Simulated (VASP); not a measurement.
# Ru (P6_3/mmc) in VASP: a series of runs

The runs below take Ru through vibrations by perturbation theory, with LDA.

Everything below comes from runs of VASP 6.6.1. Logs are shortened: lines on timing, memory, paths and dates and some standing lists are left out, and cuts for length are marked.

## (1) The cell of the first run

Symmetry: P6_3/mmc, No. 194, hexagonal system. Conventional cell: a = 2.650 Å, b = 2.650 Å, c = 4.190 Å, α = 90.00°, β = 90.00°, γ = 120.00°. Ru (site symmetry -6m2) has 12 Ru at 2.59 to 2.65 Å within 3.4 Å.

## (2) Vibrations by perturbation theory, LDA

INCAR reads:

```
SYSTEM = Ru
  PREC = Accurate
  ENCUT = 520
  EDIFF = 1E-8
  ISMEAR = -1
  SIGMA = 0.15
  LREAL = .FALSE.
  LASPH = .TRUE.
  NELM = 100
  ALGO = Normal
  ISIF = 2
  LWAVE = .FALSE.
  LCHARG = .TRUE.
  IBRION = 8
  NSW = 1
```

KPOINTS reads:

```
regular mesh
0
G
  18 18 10
  0 0 0
```

POSCAR reads:

```
Ru
1.0
    2.6496082217      0.0000000000      0.0000000000
   -1.3248041108      2.2946280300      0.0000000000
    0.0000000000      0.0000000000      4.1901792921
Ru
2
Direct
    0.3333333333      0.6666666667      0.2500000000
    0.6666666667      0.3333333333      0.7500000000
```

Potentials or basis: VASP PAW LDA potentials, release 64 (Ru_pv).

Command:

```sh
> cat potpaw_LDA.64/Ru_pv/POTCAR > POTCAR
> mpirun -np 1 vasp_std > vasp.out
```

OUTCAR:

```text
SYSTEM = Ru
   PREC = Accurate
   ENCUT = 520
   EDIFF = 1E-8
   ISMEAR = -1
   LREAL = .FALSE.
   LASPH = .TRUE.
   NELM = 100
   ISIF = 2
   IBRION = 8
   NSW = 1

 ion  position               nearest neighbor table
   1  0.333  0.667  0.250-   2 2.59   2 2.59   2 2.59   2 2.59   2 2.59   2 2.59
   2  0.667  0.333  0.750-   1 2.59   1 2.59   1 2.59   1 2.59   1 2.59   1 2.59

  LATTYP: Found a hexagonal cell.
 ALAT       =     2.6496082217
 C/A-ratio  =     1.5814335334

  Lattice vectors:

 A1 = (   2.6496082217,   0.0000000000,   0.0000000000)
 A2 = (  -1.3248041108,   2.2946280300,   0.0000000000)
 A3 = (   0.0000000000,   0.0000000000,   4.1901792921)

Analysis of symmetry for initial positions (statically):
=====================================================================
 Subroutine PRICEL returns:
 Original cell was already a primitive cell.

 Routine SETGRP: Setting up the symmetry group for a
 hexagonal supercell.

 Subroutine GETGRP returns: Found 24 space group operations
 (whereof 12 operations were pure point group operations)
 out of a pool of 24 trial point group operations.

The static configuration has the point symmetry D_3d.
 The point group associated with its full space group is D_6h.

Analysis of symmetry for dynamics (positions and initial velocities):
=====================================================================
 Subroutine PRICEL returns:
 Original cell was already a primitive cell.

 Routine SETGRP: Setting up the symmetry group for a
 hexagonal supercell.

 Subroutine GETGRP returns: Found 24 space group operations
 (whereof 12 operations were pure point group operations)
 out of a pool of 24 trial point group operations.

The dynamic configuration has the point symmetry D_3d.
 The point group associated with its full space group is D_6h.

 Subroutine INISYM returns: Found 24 space group operations
 (whereof 12 operations are pure point group operations),
 and found     1 'primitive' translations

----------------------------------------------------------------------------------------

                                     Primitive cell

  volume of cell :      25.4757

  direct lattice vectors                    reciprocal lattice vectors
     2.649608222  0.000000000  0.000000000     0.377414288  0.217900241  0.000000000
    -1.324804111  2.294628030  0.000000000     0.000000000  0.435800481  0.000000000
     0.000000000  0.000000000  4.190179292     0.000000000  0.000000000  0.238653272

  length of vectors
     2.649608222  2.649608222  4.190179292     0.435800481  0.435800481  0.238653272

  position of ions in fractional coordinates (direct lattice)
     0.333333333  0.666666667  0.250000000
     0.666666667  0.333333333  0.750000000

  ion indices of the primitive-cell ions
   primitive index   ion index
                 1           1
                 2           2

----------------------------------------------------------------------------------------

 KPOINTS: regular mesh

Automatic generation of k-mesh.
 Grid dimensions read from file:
 generate k-points for:   18   18   10

 Generating k-lattice:

  Cartesian coordinates                     Fractional coordinates (reciprocal lattice)
     0.020967460  0.012105569  0.000000000     0.055555556 -0.000000000  0.000000000
     0.000000000  0.024211138  0.000000000     0.000000000  0.055555556  0.000000000
     0.000000000  0.000000000  0.023865327     0.000000000  0.000000000  0.100000000

  Length of vectors
     0.024211138  0.024211138  0.023865327

  Shift w.r.t. Gamma in fractional coordinates (k-lattice)
     0.000000000  0.000000000  0.000000000

 Subroutine IBZKPT returns following result:
 ===========================================

 Found    222 irreducible k-points:

 Following reciprocal coordinates:
            Coordinates               Weight
  0.000000  0.000000  0.000000      1.000000
  0.055556 -0.000000  0.000000      6.000000
  0.111111 -0.000000  0.000000      6.000000
  0.166667 -0.000000  0.000000      6.000000
  0.222222 -0.000000  0.000000      6.000000
  0.277778  0.000000  0.000000      6.000000
[... 16 lines left out ...]
  0.333333  0.111111  0.000000     12.000000
  0.388889  0.111111  0.000000     12.000000
 [... further k-points ...]
   k-points           NKPTS =    222   k-points in BZ     NKDIM =    222   number of bands    NBANDS=     18
   number of dos      NEDOS =    301   number of ions     NIONS =      2
   total plane-waves  NPLWV =  12800
   dimension x,y,z NGX =    20 NGY =   20 NGZ =   32
   dimension x,y,z NGXF=    40 NGYF=   40 NGZF=   64
   ions per type =               2
   NGX,Y,Z   is equivalent  to a cutoff of  12.55, 12.55, 12.70 a.u.
   NGXF,Y,Z  is equivalent  to a cutoff of  25.10, 25.10, 25.39 a.u.
 SYSTEM =  Ru
   PREC   = accura    normal or accurate (medium, high low for compatibility)
   ISTART =      0    job   : 0-new  1-cont  2-samecut
   ICHARG =      2    charge: 1-file 2-atom 10-const
   ISPIN  =      1    spin polarized calculation?
   LNONCOLLINEAR =      F non collinear calculations
   LSORBIT =      F    spin-orbit coupling
   LASPH  =      T    aspherical Exc in radial PAW
   ENCUT  =  520.0 eV  38.22 Ry    6.18 a.u.   4.93  4.93  7.79*2*pi/ulx,y,z
   NELM   =    100;   NELMIN=  2; NELMDL= -5     # of ELM steps
   EDIFF  = 0.1E-07   stopping-criterion for ELM
   LREAL  =      F    real-space projection
   EDIFFG = 0.1E-06   stopping-criterion for IOM
   NSW    =      1    number of steps for IOM
   IBRION =      8    ionic relax: 0-MD 1-quasi-New 2-CG
   NFREE  =      0    steps in history (QN), initial steepest desc. (CG)
   ISIF   =      2    stress and relaxation
   ISYM   =      2    0-nonsym 1-usesym 2-fastsym
   POTIM  = 0.5000    time-step for ionic-motion
   TEBEG  =    0.0;   TEEND  =   0.0 temperature during run
   PSTRESS=    0.0 pullay stress
   NELECT =      28.0000    total number of electrons
   NUPDOWN=      -1.0000    fix difference up-down
   EMIN   =  10.00;   EMAX   =-10.00  energy-range for DOS
   EFERMI =   0.00;   METHOD = LEGACY
   ISMEAR =    -1;   SIGMA  =   0.15  broadening in eV -4-tet -1-fermi 0-gaus
   EFERMI_NEDOS =   21; number of points for ismear=-14 and -15
   IALGO  =     38    algorithm
   IMIX   =      4    mixing-type and parameters
     AMIX     =   0.40;   BMIX     =  1.00
     AMIX_MAG =   1.60;   BMIX_MAG =  1.00
  volume/ion in A,a.u.               =      12.74        85.96
  Fermi-wavevector in a.u.,A,eV,Ry     =   1.689476  3.192646 38.835499  2.854329
  Thomas-Fermi vector in A             =   2.771596
   LORBIT       =      0    0 simple, 1 ext, 2 COOP (PROOUT), +10 PAW based schemes
   GGA     = CA    functional components
   LHFCALC =     F    Hartree Fock is set to
   AEXX    =    0.0000 exact exchange contribution
   IVDW    =     0    specifies the selected vdW correction
   LEPSILON=     F    determine dielectric tensor
   LRPA    =     F    only Hartree local field effects (RPA)
 non-spin polarized calculation
  energy-cutoff  :      520.00
  volume of cell :       25.48
 maximum number of plane-waves:       703
 NGX is ok and might be reduce to    20
   NGX =  9   NGY =  9   NGZ = 15

--------------------------------------- Ionic step        1  -------------------------------------------

 number of electron      27.9999993 magnetization

 Free energy of the ion-electron system (eV)
  ---------------------------------------------------
  ext. energy  EPLUGINS =         0.00000000
  ---------------------------------------------------
  free energy    TOTEN  =       -21.41858819 eV

  energy without entropy =      -21.30659700  energy(sigma->0) =      -21.36259259

 E-fermi :  13.9230     XC(G=0): -14.7749

 val. band max:       13.9225136477   @ k =   0.2222   0.1111   0.1000
 cond. band min:      13.9300929902   @ k =   0.0556  -0.0000   0.1000
 fundamental gap:      0.0075793425
 Fermi energy:        13.9229697557

 k-point     1 :       0.0000    0.0000    0.0000
  band No.  band energies     occupation
      1     -29.8201      2.00000
      2     -28.6489      2.00000
      3     -28.6489      2.00000
      4     -28.4380      2.00000
      5     -28.4380      2.00000
      6     -28.3867      2.00000
[... 481 lines left out ...]
      5     -28.7498      2.00000
      6     -28.6536      2.00000
[... 10 lines left out ...]
     17      18.0233      0.00000
     18      21.8619      0.00000

 [... further k-points ...]
[... 5 lines left out ...]
  --------------------------------------------------------------------------------------
  -------------------------------------------------------------------------------------
  Total        1.9255487      1.9255487      1.9454804      0.0000000      0.0000000     -0.0000000
  in kB      121.0984339    121.0984339    122.3519441      0.0000000      0.0000000     -0.0000000
  external PRESSURE =     121.5162706 kB  Pullay stress =       0.0000000 kB

 VOLUME and BASIS-vectors are now :
 -----------------------------------------------------------------------------
  energy-cutoff  :      520.00
  volume of cell :       25.48
      direct lattice vectors                 reciprocal lattice vectors
     2.649608222  0.000000000  0.000000000     0.377414288  0.217900241  0.000000000
    -1.324804111  2.294628030  0.000000000     0.000000000  0.435800481  0.000000000
     0.000000000  0.000000000  4.190179292     0.000000000  0.000000000  0.238653272

 POSITION                                       TOTAL-FORCE (eV/Angst)
 -----------------------------------------------------------------------------------
     -0.00000      1.52975      1.04754        -0.000000      0.000000      0.000000
      1.32480      0.76488      3.14263         0.000000     -0.000000      0.000000
 -----------------------------------------------------------------------------------
    total drift:                               -0.000000      0.000000     -0.000000

  FREE ENERGIE OF THE ION-ELECTRON SYSTEM (eV)
  ---------------------------------------------------
  free  energy   TOTEN  =       -21.4185881868 eV

  energy  without entropy=      -21.3065969982  energy(sigma->0) =      -21.36259259

[... ionic steps 2 to 3 ...]

--------------------------------------- Ionic step        4  -------------------------------------------

------------------------ aborting loop because EDIFF is reached ----------------------------------------

[... ionic steps 5 to 5 ...]

--------------------------------------- Ionic step        6  -------------------------------------------

 Free energy of the ion-electron system (eV)
  ---------------------------------------------------
  ---------------------------------------------------
  free energy    TOTEN  =        -0.73523006 eV

  energy without entropy =       -0.73523006

------------------------ aborting loop because EDIFF is reached ----------------------------------------

 INTERNAL STRAIN TENSOR  FOR ION    1  DIRECTION 3   (eV/Angst):
 -----------------------------------------------------------------------------
    -0.06391 -0.00000 -0.00000
    -0.00000 -0.06391  0.00000
     0.00000  0.00000  0.13510

 INTERNAL STRAIN TENSOR FOR ION    2 for displacements in x,y,z  (eV/Angst):
          X           Y           Z          XY          YZ          ZX
  --------------------------------------------------------------------------------
  x     0.00000    -0.00000    -0.00000     3.72515     0.00000     0.00000
  y     3.72515    -3.72515     0.00000    -0.00000     0.00000     0.00000
  z     0.00000    -0.00000     0.00000     0.00000    -0.00000     0.00000

 SECOND DERIVATIVES (NOT SYMMETRIZED)
 ------------------------------------
               1X          1Y          1Z          2X          2Y          2Z
  1X    -8.422275   -0.000000    0.000000    8.422275    0.000000    0.000000
  1Y    -0.000000   -8.422275    0.000000    0.000000    8.422275    0.000000
  1Z    -0.000000    0.000000  -16.030983    0.000000    0.000000   16.030983
  2X     8.422275    0.000000    0.000000   -8.422275   -0.000000    0.000000
  2Y     0.000000    8.422275    0.000000   -0.000000   -8.422275    0.000000
  2Z     0.000000    0.000000   16.030983   -0.000000    0.000000  -16.030983

 Eigenvectors and eigenvalues of the dynamical matrix
 ----------------------------------------------------

   1 f  =    8.805108 THz    55.324123 2PiTHz  293.706774 cm-1    36.414983 meV
             X         Y         Z           dx          dy          dz
     -0.000000  1.529752  1.047545    -0.000000    0.000000   -0.707107
      1.324804  0.764876  3.142634     0.000000    0.000000    0.707107
[... 11 lines left out ...]
   4 f  =    0.000000 THz     0.000000 2PiTHz    0.000001 cm-1     0.000000 meV
             X         Y         Z           dx          dy          dz
     -0.000000  1.529752  1.047545    -0.008355    0.128564   -0.695271
      1.324804  0.764876  3.142634    -0.008355    0.128564   -0.695271

   5 f/i=    0.000000 THz     0.000000 2PiTHz    0.000002 cm-1     0.000000 meV
             X         Y         Z           dx          dy          dz
     -0.000000  1.529752  1.047545    -0.706040    0.035762    0.015097
      1.324804  0.764876  3.142634    -0.706040    0.035762    0.015097

   6 f/i=    0.000000 THz     0.000001 2PiTHz    0.000003 cm-1     0.000000 meV
             X         Y         Z           dx          dy          dz
     -0.000000  1.529752  1.047545     0.037908    0.694401    0.127948
      1.324804  0.764876  3.142634     0.037908    0.694401    0.127948

--------------------------------------------------------------------------------------------------------

 ELASTIC MODULI CONTR FROM IONIC RELAXATION (kBar)
 Direction    XX          YY          ZZ          XY          YZ          ZX
 --------------------------------------------------------------------------------
 XX        -103.6195    103.6195     -0.0000     -0.0000      0.0000     -0.0000
 YY         103.6195   -103.6195      0.0000     -0.0000     -0.0000      0.0000
 ZZ          -0.0000      0.0000     -0.0000      0.0000      0.0000     -0.0000
 XY          -0.0000     -0.0000      0.0000   -103.6195      0.0000     -0.0000
 YZ           0.0000     -0.0000      0.0000      0.0000     -0.0000      0.0000
 ZX          -0.0000      0.0000     -0.0000     -0.0000      0.0000     -0.0000
 --------------------------------------------------------------------------------
```

Run time: 8.5 min. Hardware: 1 thread of Intel Xeon 6975P-C (Granite Rapids), shared host; peak memory 0.84 GiB.

Results:

```yaml
Highest_phonon_frequency_at_Γ: 294 cm⁻¹
```

Phonon frequencies in cm⁻¹ (negative: imaginary):
```tsv
q point	frequencies
(0.000, 0.000, 0.000)	0 0 0 213 213 294
```

Caveat: the cell wasn't relaxed at this level first, which shifts response properties.

(Continued in part 2 of 2.)

Checking the settings:

There is a warning in the output of one of the VASP runs behind these results (Ru, LDA, 18×18×10 mesh):

```
Your highest band is occupied at some k-points! Unless you are
performing a calculation for an insulator or semiconductor, without
unoccupied bands, you have included TOO FEW BANDS!! Please increase
the parameter NBANDS in file INCAR to ensure that the highest band
is unoccupied at all k-points. It is always recommended to include
a few unoccupied bands to accelerate the convergence of
molecular-dynamics runs (even for insulators or semiconductors),
since the presence of unoccupied bands improves wavefunction
prediction and helps to suppress 'band-crossings'.
```

With 18 bands the highest one wasn't always empty. A run without an empty band can't tell whether further states should be occupied, and if they should, its results are off.

So the calculation was run again with this line in the INCAR, all else as before:

```
NBANDS = 26
```

The warning no longer appears.

|  | first run | second run |
| --- | --- | --- |
| highest mode of the calculated cell (cm⁻¹) | 294 | 294 |

Here the values hardly move, which could only be known by checking.

Both runs used VASP 6.6.1, the later one in a build with local bug fixes. The second took 6.2 min on one core of an Intel Xeon 6975P-C, on a shared host.
